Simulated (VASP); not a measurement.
# RaZrO3 (Pm-3m) in VASP: G0W0 quasiparticle levels with LDA

Aim: the G0W0 quasiparticle levels of RaZrO3 with LDA.

Program: VASP 6.6.1. These are calculated values, not measurements. Logs are shortened: lines on timing, memory, paths and dates and some standing lists are left out, and cuts for length are marked.

**1. The cell of the first run**

It takes space group Pm-3m (No. 221, cubic). The conventional cell has a = 4.266 Å, b = 4.266 Å, c = 4.266 Å, α = 90.00°, β = 90.00°, γ = 90.00°. Ra (site symmetry m-3m) has 12 O at 3.02 Å and 8 Zr at 3.69 Å within 4.0 Å. Zr (site symmetry m-3m) has 6 O at 2.13 Å within 2.8 Å. Within 2.8 Å of O (site symmetry 4/mmm) lie 2 Zr at 2.13 Å.

**2. G0W0 quasiparticle levels, LDA**

Contents of POSCAR:

```
RaZrO3
1.0
    4.2664470958      0.0000000000      0.0000000000
    0.0000000000      4.2664470958      0.0000000000
    0.0000000000      0.0000000000      4.2664470958
Ra Zr O
1 1 3
Direct
    0.0000000000      0.0000000000      0.0000000000
    0.5000000000      0.5000000000      0.5000000000
    0.0000000000      0.5000000000      0.5000000000
    0.5000000000      0.5000000000      0.0000000000
    0.5000000000      0.0000000000      0.5000000000
```

Contents of INCAR.step1:

```
SYSTEM = RaZrO3
PREC = Accurate
ENCUT = 500
EDIFF = 1E-8
ISMEAR = 0
SIGMA = 0.01
LREAL = .FALSE.
LASPH = .TRUE.
NELM = 80
ALGO = Normal
LWAVE = .TRUE.
LCHARG = .FALSE.
GGA = CA
```

Contents of INCAR.step2:

```
SYSTEM = RaZrO3
PREC = Accurate
ENCUT = 500
EDIFF = 1E-8
ISMEAR = 0
SIGMA = 0.01
LREAL = .FALSE.
LASPH = .TRUE.
NELM = 1
ALGO = Exact
LWAVE = .TRUE.
LCHARG = .FALSE.
GGA = CA
NBANDS = 312
LOPTICS = .TRUE.
ISTART = 1
```

Contents of INCAR.step3:

```
SYSTEM = RaZrO3
PREC = Accurate
ENCUT = 500
EDIFF = 1E-8
ISMEAR = 0
SIGMA = 0.01
LREAL = .FALSE.
LASPH = .TRUE.
ALGO = EVGW0
LWAVE = .FALSE.
LCHARG = .FALSE.
GGA = CA
NELMGW = 1
NBANDS = 312
ENCUTGW = 140.0
NOMEGA = 48
PRECFOCK = Fast
ISTART = 1
NBANDSGW = 28
```

Contents of KPOINTS:

```
Automatic mesh
0
G
  4 4 4
  0 0 0
```

Potentials or basis: VASP PAW LDA potentials, release 64 (Ra_sv, Zr_sv_GW, O_GW).

Started as:

```bash
$ cat potpaw_LDA.64/Ra_sv/POTCAR potpaw_LDA.64/Zr_sv_GW/POTCAR potpaw_LDA.64/O_GW/POTCAR > POTCAR
$ cp INCAR.step1 INCAR
$ mpirun -np 1 vasp_std > vasp.out
$ cp INCAR.step2 INCAR
$ mpirun -np 1 vasp_std > vasp.out
$ cp INCAR.step3 INCAR
$ mpirun -np 1 vasp_std > vasp.out
```

OUTCAR:

```text
SYSTEM = RaZrO3
   PREC = Accurate
   ENCUT = 500
   EDIFF = 1E-8
   ISMEAR = 0
   LREAL = .FALSE.
   LASPH = .TRUE.
   GGA = CA
   NELMGW = 1
   ENCUTGW = 140.0
   PRECFOCK = Fast
   ISTART = 1

 ion  position               nearest neighbor table
   1  0.000  0.000  0.000-
   2  0.500  0.500  0.500-   3 2.13   4 2.13   5 2.13   4 2.13   5 2.13   3 2.13
   3  0.000  0.500  0.500-   2 2.13   2 2.13
   4  0.500  0.500  0.000-   2 2.13   2 2.13
   5  0.500  0.000  0.500-   2 2.13   2 2.13

  LATTYP: Found a simple cubic cell.
 ALAT       =     4.2664470958

  Lattice vectors:

 A1 = (   4.2664470958,   0.0000000000,   0.0000000000)
 A2 = (   0.0000000000,   4.2664470958,   0.0000000000)
 A3 = (   0.0000000000,   0.0000000000,   4.2664470958)

Analysis of symmetry for initial positions (statically):
=====================================================================
 Subroutine PRICEL returns:
 Original cell was already a primitive cell.

 Routine SETGRP: Setting up the symmetry group for a
 simple cubic supercell.

 Subroutine GETGRP returns: Found 48 space group operations
 (whereof 48 operations were pure point group operations)
 out of a pool of 48 trial point group operations.

The static configuration has the point symmetry O_h .

Analysis of symmetry for dynamics (positions and initial velocities):
=====================================================================
 Subroutine PRICEL returns:
 Original cell was already a primitive cell.

 Routine SETGRP: Setting up the symmetry group for a
 simple cubic supercell.

 Subroutine GETGRP returns: Found 48 space group operations
 (whereof 48 operations were pure point group operations)
 out of a pool of 48 trial point group operations.

The dynamic configuration has the point symmetry O_h .

 Subroutine INISYM returns: Found 48 space group operations
 (whereof 48 operations are pure point group operations),
 and found     1 'primitive' translations

----------------------------------------------------------------------------------------

                                     Primitive cell

  volume of cell :      77.6603

  direct lattice vectors                    reciprocal lattice vectors
     4.266447096  0.000000000  0.000000000     0.234387062  0.000000000  0.000000000
     0.000000000  4.266447096  0.000000000     0.000000000  0.234387062  0.000000000
     0.000000000  0.000000000  4.266447096     0.000000000  0.000000000  0.234387062

  length of vectors
     4.266447096  4.266447096  4.266447096     0.234387062  0.234387062  0.234387062

  position of ions in fractional coordinates (direct lattice)
     0.000000000  0.000000000  0.000000000
     0.500000000  0.500000000  0.500000000
     0.000000000  0.500000000  0.500000000
     0.500000000  0.500000000  0.000000000
     0.500000000  0.000000000  0.500000000

  ion indices of the primitive-cell ions
   primitive index   ion index
                 1           1
                 2           2
                 3           3
                 4           4
                 5           5

----------------------------------------------------------------------------------------

 KPOINTS: Automatic mesh

Automatic generation of k-mesh.
 Grid dimensions read from file:
 generate k-points for:    4    4    4

 Generating k-lattice:

  Cartesian coordinates                     Fractional coordinates (reciprocal lattice)
     0.058596766  0.000000000  0.000000000     0.250000000  0.000000000  0.000000000
     0.000000000  0.058596766  0.000000000     0.000000000  0.250000000  0.000000000
     0.000000000  0.000000000  0.058596766     0.000000000  0.000000000  0.250000000

  Length of vectors
     0.058596766  0.058596766  0.058596766

  Shift w.r.t. Gamma in fractional coordinates (k-lattice)
     0.000000000  0.000000000  0.000000000

 Subroutine IBZKPT returns following result:
 ===========================================

 Found     10 irreducible k-points:

 Following reciprocal coordinates:
            Coordinates               Weight
  0.000000  0.000000  0.000000      1.000000
  0.250000  0.000000  0.000000      6.000000
  0.500000  0.000000  0.000000      3.000000
  0.250000  0.250000  0.000000     12.000000
  0.500000  0.250000  0.000000     12.000000
  0.500000  0.500000  0.000000      3.000000
  0.250000  0.250000  0.250000      8.000000
  0.500000  0.250000  0.250000     12.000000
  0.500000  0.500000  0.250000      6.000000
  0.500000  0.500000  0.500000      1.000000
   k-points           NKPTS =     10   k-points in BZ     NKDIM =     64   number of bands    NBANDS=    312
   number of dos      NEDOS =    301   number of ions     NIONS =      5
   total plane-waves  NPLWV =  32768
   dimension x,y,z NGX =    32 NGY =   32 NGZ =   32
   dimension x,y,z NGXF=    64 NGYF=   64 NGZF=   64
   ions per type =               1   1   3
   NGX,Y,Z   is equivalent  to a cutoff of  12.47, 12.47, 12.47 a.u.
   NGXF,Y,Z  is equivalent  to a cutoff of  24.94, 24.94, 24.94 a.u.
 SYSTEM =  RaZrO3
   PREC   = accura    normal or accurate (medium, high low for compatibility)
   ISTART =      1    job   : 0-new  1-cont  2-samecut
   ICHARG =      0    charge: 1-file 2-atom 10-const
   ISPIN  =      1    spin polarized calculation?
   LNONCOLLINEAR =      F non collinear calculations
   LSORBIT =      F    spin-orbit coupling
   LASPH  =      T    aspherical Exc in radial PAW
   ENCUT  =  500.0 eV  36.75 Ry    6.06 a.u.   7.78  7.78  7.78*2*pi/ulx,y,z
   NELM   =     60;   NELMIN=  2; NELMDL=  0     # of ELM steps
   EDIFF  = 0.1E-07   stopping-criterion for ELM
   LREAL  =      F    real-space projection
   EDIFFG = 0.1E-06   stopping-criterion for IOM
   NSW    =      0    number of steps for IOM
   IBRION =     -1    ionic relax: 0-MD 1-quasi-New 2-CG
   NFREE  =      0    steps in history (QN), initial steepest desc. (CG)
   ISIF   =      0    stress and relaxation
   ISYM   =      3    0-nonsym 1-usesym 2-fastsym
   POTIM  = 0.5000    time-step for ionic-motion
   TEBEG  =    0.0;   TEEND  =   0.0 temperature during run
   PSTRESS=    0.0 pullay stress
   NELECT =      40.0000    total number of electrons
   NUPDOWN=      -1.0000    fix difference up-down
   EMIN   =  10.00;   EMAX   =-10.00  energy-range for DOS
   EFERMI =   0.00;   METHOD = LEGACY
   ISMEAR =     0;   SIGMA  =   0.01  broadening in eV -4-tet -1-fermi 0-gaus
   EFERMI_NEDOS =   21; number of points for ismear=-14 and -15
   IALGO  =     38    algorithm
   IMIX   =      4    mixing-type and parameters
     AMIX     =   0.40;   BMIX     =  1.00
     AMIX_MAG =   1.60;   BMIX_MAG =  1.00
  volume/ion in A,a.u.               =      15.53       104.82
  Fermi-wavevector in a.u.,A,eV,Ry     =   1.312286  2.479861 23.430515  1.722094
  Thomas-Fermi vector in A             =   2.442689
   LORBIT       =      0    0 simple, 1 ext, 2 COOP (PROOUT), +10 PAW based schemes
   GGA     = CA    functional components
   LHFCALC =     T    Hartree Fock is set to
   PRECFOCK=fast      Normal, Fast or Accurate (Low or Medium for compatibility)
   ENCUT4O =  -1.0   cutoff for four orbital integrals eV
   NKREDX  =     1    reduce k-point grid by
   NKREDY  =     1    reduce k-point grid by
   NKREDZ  =     1    reduce k-point grid by
   AEXX    =    1.0000 exact exchange contribution
   HFSCREEN=    0.0000 screening length (either q_TF or 0.3 A-1)
   HFSCREENC=   0.0000 screening length for correlation (either q_TF or 0.3 A-1)
   ENCUTFOCK=  -1.0 apply spherical cutoff to Coloumb kernel
   IVDW    =     0    specifies the selected vdW correction
   LEPSILON=     F    determine dielectric tensor
   LRPA    =     F    only Hartree local field effects (RPA)
   LRPAFORCE           =     F    calculate RPA forces
   ENCUTGW             = 140.0    cutoff for response function in eV
   ENCUTGWSOFT         = 112.0    soft cutoff for Coulomb kernel in GW response function in eV
   ENCUTLF             =  -1.0    cutoff for local field effects
   NELMGW              =     1    number of iterations in solving QP/BSE equation
   NELMHF              =     1    number of iterations in the inner HF iteration
   NKREDLFX            =     1    NKREDLFY  =   1   NKREDLFZ  =   1
 non-spin polarized calculation
 Gauss-broadening in eV      SIGMA  =   0.01
  energy-cutoff  :      500.00
  volume of cell :       77.66
 maximum number of plane-waves:      2000
 NGX is ok and might be reduce to    32
  NGX = 18; NGY = 18; NGZ = 18
   NGX = 15   NGY = 15   NGZ = 15
 maximum number of plane-waves:       304
 NGX is ok and might be reduce to    18

 QP shifts <psi_nk| G(iteration)W_0 |psi_nk>: iteration 1
 for sc-GW calculations column KS-energies equals QP-energies in previous step
 and V_xc(KS)=  KS-energies - (<T + V_ion + V_H > + <T+V_H+V_ion>^1  + <V_x>^1)

 k-point   1 :       0.0000    0.0000    0.0000
  band No.  KS-energies  QP-energies   sigma(KS)   V_xc(KS)     V^pw_x(r,r')   Z            occupation Imag(sigma)

      1     -42.9389     -44.1361     -22.3954     -20.5339     -34.2604       0.6431       2.0000       1.5589
      2     -22.6689     -23.8339     -15.9757     -14.4736     -23.1834       0.7756       2.0000       2.4691
      3     -21.2129     -22.6270     -21.3533     -19.4197     -27.6598       0.7313       2.0000       0.8046
      4     -21.2129     -22.6270     -21.3533     -19.4197     -27.6598       0.7313       2.0000       0.8046
      5     -21.2129     -22.6270     -21.3533     -19.4197     -27.6598       0.7313       2.0000       0.8046
      6     -11.9407     -13.5122     -21.2117     -18.8413     -30.3695       0.6630       2.0000       1.2145
[... 20 lines left out ...]
     27      11.0069      12.5724     -15.1979     -17.1804     -10.2394       0.7897       0.0000      -0.2346
     28      11.0069      12.5724     -15.1979     -17.1804     -10.2394       0.7897       0.0000      -0.2346

 k-point   2 :       0.2500    0.0000    0.0000
  band No.  KS-energies  QP-energies   sigma(KS)   V_xc(KS)     V^pw_x(r,r')   Z            occupation Imag(sigma)

      1     -42.9380     -44.1364     -22.3924     -20.5352     -34.2602       0.6453       2.0000       1.5582
      2     -22.6622     -23.8296     -16.0188     -14.5153     -23.2220       0.7765       2.0000       2.4543
      3     -21.2937     -22.6767     -21.2257     -19.3327     -27.6950       0.7306       2.0000       0.8525
      4     -21.2104     -22.6263     -21.3549     -19.4233     -27.6561       0.7330       2.0000       0.8002
      5     -21.2104     -22.6263     -21.3549     -19.4233     -27.6561       0.7330       2.0000       0.8002
      6     -11.9584     -13.5242     -21.1113     -18.7422     -30.2357       0.6609       2.0000       1.2083
[... 20 lines left out ...]
     27      11.0078      12.5609     -15.1218     -17.0930     -10.1810       0.7879       0.0000      -0.2347
     28      12.4521      14.0197     -15.3073     -17.3279     -10.2789       0.7758       0.0000      -0.2820

 k-point   3 :       0.5000    0.0000    0.0000
  band No.  KS-energies  QP-energies   sigma(KS)   V_xc(KS)     V^pw_x(r,r')   Z            occupation Imag(sigma)

      1     -42.9370     -44.1341     -22.3892     -20.5367     -34.2601       0.6462       2.0000       1.5575
      2     -22.6568     -23.8244     -16.0711     -14.5658     -23.2724       0.7756       2.0000       2.4372
      3     -21.3691     -22.7147     -21.0953     -19.2417     -27.7138       0.7259       2.0000       0.9028
      4     -21.2077     -22.6266     -21.3566     -19.4269     -27.6528       0.7353       2.0000       0.7961
      5     -21.2077     -22.6266     -21.3566     -19.4269     -27.6528       0.7353       2.0000       0.7961
      6     -12.0458     -13.5996     -20.9354     -18.5752     -30.0450       0.6583       2.0000       1.2075
[... 188 lines left out ...]
      3     -21.3946     -22.7344     -21.1693     -19.3107     -27.8034       0.7209       2.0000       0.8813
      4     -21.3946     -22.7344     -21.1693     -19.3107     -27.8034       0.7209       2.0000       0.8813
      5     -21.2986     -22.6788     -21.2626     -19.3723     -27.7251       0.7301       2.0000       0.8316
      6     -11.2949     -12.9398     -21.8427     -19.4203     -30.7289       0.6790       2.0000       1.1591
[... 20 lines left out ...]
     27      12.6457      13.9063     -10.5635     -12.1406      -6.0850       0.7993       0.0000      -0.2580
     28      13.8898      15.5603     -16.5690     -18.7729     -11.2614       0.7580       0.0000      -0.3691

 k-point  10 :       0.5000    0.5000    0.5000
  band No.  KS-energies  QP-energies   sigma(KS)   V_xc(KS)     V^pw_x(r,r')   Z            occupation Imag(sigma)

      1     -42.9315     -44.1495     -22.3771     -20.5390     -34.2583       0.6626       2.0000       1.5543
      2     -22.5703     -23.7331     -16.0105     -14.5339     -23.1679       0.7875       2.0000       2.4104
      3     -21.3903     -22.7302     -21.1726     -19.3163     -27.8007       0.7218       2.0000       0.8758
      4     -21.3903     -22.7302     -21.1726     -19.3163     -27.8007       0.7218       2.0000       0.8758
      5     -21.3903     -22.7302     -21.1726     -19.3163     -27.8007       0.7218       2.0000       0.8758
      6     -10.8184     -12.5219     -22.2026     -19.7498     -30.7943       0.6945       2.0000       1.1043
[... 20 lines left out ...]
     27      13.8246      14.9548      -8.6569     -10.0245      -4.0582       0.8264       0.0000      -0.2324
     28      14.8080      16.0042      -9.2336     -10.7065      -4.5399       0.8121       0.0000      -0.2854
```

Run time: 22 min. Hardware: 1 thread of Intel Xeon 6975P-C (Granite Rapids), shared host; peak memory 1.4 GiB.

Results:

```yaml
Quasiparticle_gap: 4.68 eV
Least_direct_quasiparticle_gap: 4.84 eV
Band_gap_of_the_starting_levels_on_the_mesh: 3.06 eV
Least_direct_gap_of_the_starting_levels_on_the_mesh: 3.19 eV
```

Caveat: the k points lie up to 0.37 Å⁻¹ apart; screening cutoff and mesh are small and nothing is extrapolated, so the quasiparticle values aren't converged; spin-orbit coupling is left out, which moves the levels of the heavy elements.

Checking the settings:

There is a fault in the input of the VASP run above. The frequency grid, with NOMEGA = 48 and OMEGAMAX left to VASP, is too coarse. By default VASP stretches the grid to reach the deepest valence level, and Zr_sv_GW holds deep semicore states, so few points are left for the transitions near the gap.

So the calculation was run again with these lines in the INCAR, all else as before:

```
NOMEGA = 96
OMEGAMAX = 30
```

A third run, with NOMEGA = 192, tests whether that is enough.

|  | first run | second run | third run |
| --- | --- | --- | --- |
| quasiparticle gap (eV) | 4.68 | 4.61 | 4.60 |
| least direct quasiparticle gap (eV) | 4.84 | 4.77 | 4.76 |

The coarse grid made the gap 0.07 eV wider than the second run's. Refining further moves it by only 0.01 eV, so about 4.60 eV is the value to keep from these settings. The k mesh, the bands and the response cutoff are unchanged, so this says nothing about their convergence.

All runs used VASP 6.6.1, the later ones in a build with local bug fixes that don't change this comparison. The second took 34 min on one core of an Intel Xeon 6975P-C, on a shared host.
